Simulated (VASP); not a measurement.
# WS2 (R3m) in VASP: notebook

One crystal, WS2, is run at these levels: PBE; tasks: G0W0 quasiparticle levels.

Everything below comes from runs of VASP 6.6.1. Logs are shortened: lines on timing, memory, paths and dates and some standing lists are left out, and cuts for length are marked.

### 1 The structure

The structure is trigonal, space group R3m (No. 160). Conventional cell: a = 3.158 Å, b = 3.158 Å, c = 18.490 Å, α = 90.00°, β = 90.00°, γ = 120.00°. Around W (site symmetry 3m) lie 6 S at 2.39 to 2.42 Å. S (site symmetry 3m) has 3 W at 2.42 Å as nearest neighbours. S (site symmetry 3m) is surrounded by 3 W at 2.39 Å.

Measurements of this composition are mostly on another form, of space group No. 194.

### 2 G0W0 quasiparticle levels, PBE

File POSCAR:

```
WS2
1.0
    1.5790000000      0.9116360751      6.1633333333
   -1.5790000000      0.9116360751      6.1633333333
    0.0000000000     -1.8232721501      6.1633333333
W S
1 2
Direct
    0.0000000000      0.0000000000      0.0000000000
    0.5810000000      0.5810000000      0.5810000000
    0.7503000000      0.7503000000      0.7503000000
```

File INCAR.step1:

```
SYSTEM = WS2
ALGO = Fast ; EDIFF = 1E-8
ENCUT = 450 ; GGA = PE
ISMEAR = 0 ; LASPH = .True.
LCHARG = .False. ; LREAL = .False.
LWAVE = .True. ; NELM = 80
PREC = Accurate ; SIGMA = 0.01
```

File INCAR.step2:

```
SYSTEM = WS2
ALGO = Exact ; EDIFF = 1E-8
ENCUT = 450 ; GGA = PE
ISMEAR = 0 ; ISTART = 1
LASPH = .True. ; LCHARG = .False.
LOPTICS = .True. ; LREAL = .False.
LWAVE = .True. ; NBANDS = 225
NELM = 1 ; PREC = Accurate
SIGMA = 0.01
```

File INCAR.step3:

```
SYSTEM = WS2
ALGO = EVGW0 ; EDIFF = 1E-8
ENCUT = 450 ; ENCUTGW = 200
GGA = PE ; ISMEAR = 0
ISTART = 1 ; LASPH = .True.
LCHARG = .False. ; LREAL = .False.
LWAVE = .False. ; NBANDS = 225
NBANDSGW = 21 ; NELMGW = 1
NOMEGA = 48 ; PREC = Accurate
PRECFOCK = Fast ; SIGMA = 0.01
```

File KPOINTS:

```
k-points
0
Gamma
  3 3 3
  0 0 0
```

Potentials or basis: VASP PAW PBE potentials, release 64 (W_sv_GW, S_GW).

Started as:

```
> cat potpaw_PBE.64/W_sv_GW/POTCAR potpaw_PBE.64/S_GW/POTCAR > POTCAR
> cp INCAR.step1 INCAR
> mpirun -np 1 vasp_std > vasp.out
> cp INCAR.step2 INCAR
> mpirun -np 1 vasp_std > vasp.out
> cp INCAR.step3 INCAR
> mpirun -np 1 vasp_std > vasp.out
```

OUTCAR:

```text
SYSTEM = WS2
   EDIFF = 1E-8
   ENCUT = 450
   ENCUTGW = 200
   GGA = PE
   ISMEAR = 0
   ISTART = 1
   LASPH = .True.
   LREAL = .False.
   NELMGW = 1
   PREC = Accurate
   PRECFOCK = Fast

 Found      6 irreducible k-points:

 Following reciprocal coordinates:
            Coordinates               Weight
  0.000000  0.000000  0.000000      1.000000
  0.333333  0.000000  0.000000      6.000000
  0.333333  0.333333  0.000000      6.000000
 -0.333333  0.333333  0.000000      6.000000
  0.333333  0.333333  0.333333      2.000000
 -0.333333  0.333333  0.333333      6.000000
   k-points           NKPTS =      6   k-points in BZ     NKDIM =     27   number of bands    NBANDS=    225
   number of dos      NEDOS =    301   number of ions     NIONS =      3
   total plane-waves  NPLWV = 110592
   dimension x,y,z NGX =    48 NGY =   48 NGZ =   48
   dimension x,y,z NGXF=    96 NGYF=   96 NGZF=   96
   ions per type =               1   2
   NGX,Y,Z   is equivalent  to a cutoff of  12.42, 12.42, 12.42 a.u.
   NGXF,Y,Z  is equivalent  to a cutoff of  24.83, 24.83, 24.83 a.u.
 SYSTEM =  WS2
   PREC   = accura    normal or accurate (medium, high low for compatibility)
   ISTART =      1    job   : 0-new  1-cont  2-samecut
   ICHARG =      0    charge: 1-file 2-atom 10-const
   ISPIN  =      1    spin polarized calculation?
   LNONCOLLINEAR =      F non collinear calculations
   LSORBIT =      F    spin-orbit coupling
   LASPH  =      T    aspherical Exc in radial PAW
   ENCUT  =  450.0 eV  33.07 Ry    5.75 a.u.  11.12 11.12 11.12*2*pi/ulx,y,z
   NELM   =     60;   NELMIN=  2; NELMDL=  0     # of ELM steps
   EDIFF  = 0.1E-07   stopping-criterion for ELM
   LREAL  =      F    real-space projection
   EDIFFG = 0.1E-06   stopping-criterion for IOM
   NSW    =      0    number of steps for IOM
   IBRION =     -1    ionic relax: 0-MD 1-quasi-New 2-CG
   NFREE  =      0    steps in history (QN), initial steepest desc. (CG)
   ISIF   =      0    stress and relaxation
   ISYM   =      3    0-nonsym 1-usesym 2-fastsym
   POTIM  = 0.5000    time-step for ionic-motion
   TEBEG  =    0.0;   TEEND  =   0.0 temperature during run
   PSTRESS=    0.0 pullay stress
   NELECT =      26.0000    total number of electrons
   NUPDOWN=      -1.0000    fix difference up-down
   EMIN   =  10.00;   EMAX   =-10.00  energy-range for DOS
   EFERMI =   0.00;   METHOD = LEGACY
   ISMEAR =     0;   SIGMA  =   0.01  broadening in eV -4-tet -1-fermi 0-gaus
   EFERMI_NEDOS =   21; number of points for ismear=-14 and -15
   IALGO  =     38    algorithm
   IMIX   =      4    mixing-type and parameters
     AMIX     =   0.40;   BMIX     =  1.00
     AMIX_MAG =   1.60;   BMIX_MAG =  1.00
  volume/ion in A,a.u.               =      17.74       119.74
  Fermi-wavevector in a.u.,A,eV,Ry     =   1.289266  2.436359 22.615687  1.662206
  Thomas-Fermi vector in A             =   2.421169
   LORBIT       =      0    0 simple, 1 ext, 2 COOP (PROOUT), +10 PAW based schemes
   GGA     = PE    functional components
   LHFCALC =     T    Hartree Fock is set to
   PRECFOCK=fast      Normal, Fast or Accurate (Low or Medium for compatibility)
   ENCUT4O =  -1.0   cutoff for four orbital integrals eV
   NKREDX  =     1    reduce k-point grid by
   NKREDY  =     1    reduce k-point grid by
   NKREDZ  =     1    reduce k-point grid by
   AEXX    =    1.0000 exact exchange contribution
   HFSCREEN=    0.0000 screening length (either q_TF or 0.3 A-1)
   HFSCREENC=   0.0000 screening length for correlation (either q_TF or 0.3 A-1)
   ENCUTFOCK=  -1.0 apply spherical cutoff to Coloumb kernel
   IVDW    =     0    specifies the selected vdW correction
   LEPSILON=     F    determine dielectric tensor
   LRPA    =     F    only Hartree local field effects (RPA)
   LRPAFORCE           =     F    calculate RPA forces
   ENCUTGW             = 200.0    cutoff for response function in eV
   ENCUTGWSOFT         = 160.0    soft cutoff for Coulomb kernel in GW response function in eV
   ENCUTLF             =  -1.0    cutoff for local field effects
   NELMGW              =     1    number of iterations in solving QP/BSE equation
   NELMHF              =     1    number of iterations in the inner HF iteration
   NKREDLFX            =     1    NKREDLFY  =   1   NKREDLFZ  =   1
 non-spin polarized calculation
 Gauss-broadening in eV      SIGMA  =   0.01
  energy-cutoff  :      450.00
  volume of cell :       53.23
 maximum number of plane-waves:      1179
 NGX is ok and might be reduce to    48
  NGX = 24; NGY = 24; NGZ = 24
   NGX = 23   NGY = 23   NGZ = 23
 maximum number of plane-waves:       357

 QP shifts <psi_nk| G(iteration)W_0 |psi_nk>: iteration 1
 for sc-GW calculations column KS-energies equals QP-energies in previous step
 and V_xc(KS)=  KS-energies - (<T + V_ion + V_H > + <T+V_H+V_ion>^1  + <V_x>^1)

 k-point   1 :       0.0000    0.0000    0.0000
  band No.  KS-energies  QP-energies   sigma(KS)   V_xc(KS)     V^pw_x(r,r')   Z            occupation Imag(sigma)

      1     -66.6583     -67.3554     -23.8234     -22.6465     -38.6952       0.5923       2.0000       2.7906
      2     -30.9958     -32.1783     -23.0865     -21.3694     -31.8481       0.6887       2.0000       1.6206
      3     -30.7430     -31.8476     -23.1853     -21.5582     -31.8516       0.6789       2.0000       1.3623
      4     -30.7430     -31.8476     -23.1853     -21.5582     -31.8516       0.6789       2.0000       1.3623
      5      -7.8032      -8.6714     -14.6071     -13.4068     -21.7840       0.7234       2.0000       1.9571
      6      -5.8248      -6.6862     -15.1542     -13.9664     -21.6482       0.7253       2.0000       1.5756
[... 13 lines left out ...]
     20      16.3539      16.6263     -10.8461     -11.1832      -5.7515       0.8079       0.0000      -0.4997
     21      17.7632      18.3447     -11.4673     -12.1930      -5.7772       0.8013       0.0000      -0.6279

 k-point   2 :       0.3333    0.0000    0.0000
  band No.  KS-energies  QP-energies   sigma(KS)   V_xc(KS)     V^pw_x(r,r')   Z            occupation Imag(sigma)

      1     -66.6442     -67.3409     -23.8289     -22.6550     -38.6879       0.5935       2.0000       2.7788
      2     -31.0161     -32.1341     -22.9820     -21.3445     -31.9012       0.6828       2.0000       1.6266
      3     -30.9451     -32.1271     -23.1368     -21.4164     -31.8462       0.6871       2.0000       1.5366
      4     -30.8069     -31.9116     -23.1369     -21.5120     -31.8551       0.6798       2.0000       1.4093
      5      -6.2500      -7.1139     -15.1163     -13.9250     -21.6983       0.7252       2.0000       1.6140
      6      -5.3802      -6.2177     -15.3431     -14.1891     -21.7148       0.7258       2.0000       1.5043
[... 13 lines left out ...]
     20      15.6590      16.0958     -11.8632     -12.4074      -6.5163       0.8027       0.0000      -0.5663
     21      18.2383      18.7101     -11.4846     -12.0733      -5.7645       0.8015       0.0000      -0.6989

 k-point   3 :       0.3333    0.3333    0.0000
  band No.  KS-energies  QP-energies   sigma(KS)   V_xc(KS)     V^pw_x(r,r')   Z            occupation Imag(sigma)

      1     -66.6442     -67.3427     -23.8289     -22.6549     -38.6879       0.5950       2.0000       2.7788
      2     -31.0160     -32.1361     -22.9821     -21.3446     -31.9015       0.6840       2.0000       1.6266
      3     -30.9450     -32.1299     -23.1366     -21.4164     -31.8457       0.6888       2.0000       1.5364
      4     -30.8069     -31.9095     -23.1367     -21.5119     -31.8548       0.6786       2.0000       1.4093
      5      -6.1942      -7.0553     -15.1498     -13.9639     -21.7082       0.7261       2.0000       1.5964
      6      -5.4595      -6.3038     -15.2897     -14.1256     -21.6893       0.7252       2.0000       1.5266
[... 13 lines left out ...]
     20      16.2462      16.7394     -12.3166     -12.9323      -6.8369       0.8011       0.0000      -0.6080
     21      17.8805      18.4214     -12.2131     -12.8890      -6.3815       0.8003       0.0000      -0.7458

 k-point   4 :      -0.3333    0.3333    0.0000
  band No.  KS-energies  QP-energies   sigma(KS)   V_xc(KS)     V^pw_x(r,r')   Z            occupation Imag(sigma)

      1     -66.6371     -67.3377     -23.8318     -22.6594     -38.6843       0.5976       2.0000       2.7731
      2     -31.0137     -32.1316     -22.9793     -21.3498     -31.8551       0.6860       2.0000       1.6097
      3     -30.9771     -32.0993     -23.0237     -21.3781     -31.9195       0.6819       2.0000       1.5784
      4     -30.9197     -32.1041     -23.1629     -21.4401     -31.8458       0.6875       2.0000       1.4960
      5      -5.1817      -6.0189     -15.6306     -14.4783     -21.8424       0.7266       2.0000       1.3975
      6      -5.0608      -5.8835     -15.4990     -14.3662     -21.7748       0.7263       2.0000       1.4455
[... 13 lines left out ...]
     20      16.8151      17.1739     -10.9042     -11.3498      -5.5376       0.8054       0.0000      -0.5637
     21      18.5284      19.1036     -11.8120     -12.5300      -6.0334       0.8012       0.0000      -0.6733

 k-point   5 :       0.3333    0.3333    0.3333
  band No.  KS-energies  QP-energies   sigma(KS)   V_xc(KS)     V^pw_x(r,r')   Z            occupation Imag(sigma)

      1     -66.6582     -67.3573     -23.8234     -22.6460     -38.6951       0.5938       2.0000       2.7905
      2     -30.9955     -32.1811     -23.0864     -21.3695     -31.8467       0.6906       2.0000       1.6204
      3     -30.7429     -31.8502     -23.1853     -21.5583     -31.8514       0.6806       2.0000       1.3623
      4     -30.7429     -31.8502     -23.1853     -21.5583     -31.8514       0.6806       2.0000       1.3623
      5      -7.6436      -8.5002     -14.7102     -13.5258     -21.8147       0.7233       2.0000       1.8920
      6      -6.1398      -7.0397     -14.9171     -13.6805     -21.5229       0.7277       2.0000       1.6789
[... 13 lines left out ...]
     20      17.2466      17.4731     -10.4665     -10.7473      -5.2548       0.8069       0.0000      -0.5316
     21      17.6122      18.1898     -11.3516     -12.0714      -5.7201       0.8025       0.0000      -0.6133

 k-point   6 :      -0.3333    0.3333    0.3333
  band No.  KS-energies  QP-energies   sigma(KS)   V_xc(KS)     V^pw_x(r,r')   Z            occupation Imag(sigma)

      1     -66.6442     -67.3446     -23.8289     -22.6549     -38.6879       0.5966       2.0000       2.7788
      2     -31.0162     -32.1322     -22.9821     -21.3445     -31.9017       0.6815       2.0000       1.6266
      3     -30.9452     -32.1239     -23.1364     -21.4163     -31.8462       0.6853       2.0000       1.5367
      4     -30.8067     -31.9132     -23.1368     -21.5121     -31.8548       0.6811       2.0000       1.4093
      5      -6.0896      -6.9400     -15.2460     -14.0755     -21.7543       0.7265       2.0000       1.5559
      6      -5.5883      -6.4472     -15.1695     -13.9856     -21.6231       0.7255       2.0000       1.5715
[... 13 lines left out ...]
     20      16.7318      17.2353     -12.0222     -12.6503      -6.3916       0.8017       0.0000      -0.6489
     21      17.6433      18.0022     -11.3754     -11.8229      -5.7249       0.8021       0.0000      -0.6898
```

It took 8.5 min on 1 thread of Intel Xeon Platinum 8259CL at 2.50GHz (Skylake/Cascade Lake), shared host; peak memory 0.51 GiB.

These settings aren't checked as converged: the numbers below hold their error.

Results:

- Band gap on the k mesh, mean-field level: 1.41 eV, indirect (least direct gap 1.88 eV)
- Quasiparticle gap: 2.20 eV
- Least direct quasiparticle gap: 2.72 eV

Caveat: the k mesh is coarse (spacing up to 0.77 Å⁻¹), so the values aren't converged; screening cutoff and mesh are small and nothing is extrapolated, so the quasiparticle values aren't converged; spin-orbit coupling is left out, which moves the levels of the heavy elements; an odd mesh through Γ misses points on the zone boundary, where band edges often lie.

(Part 1 of 3 ends here.)
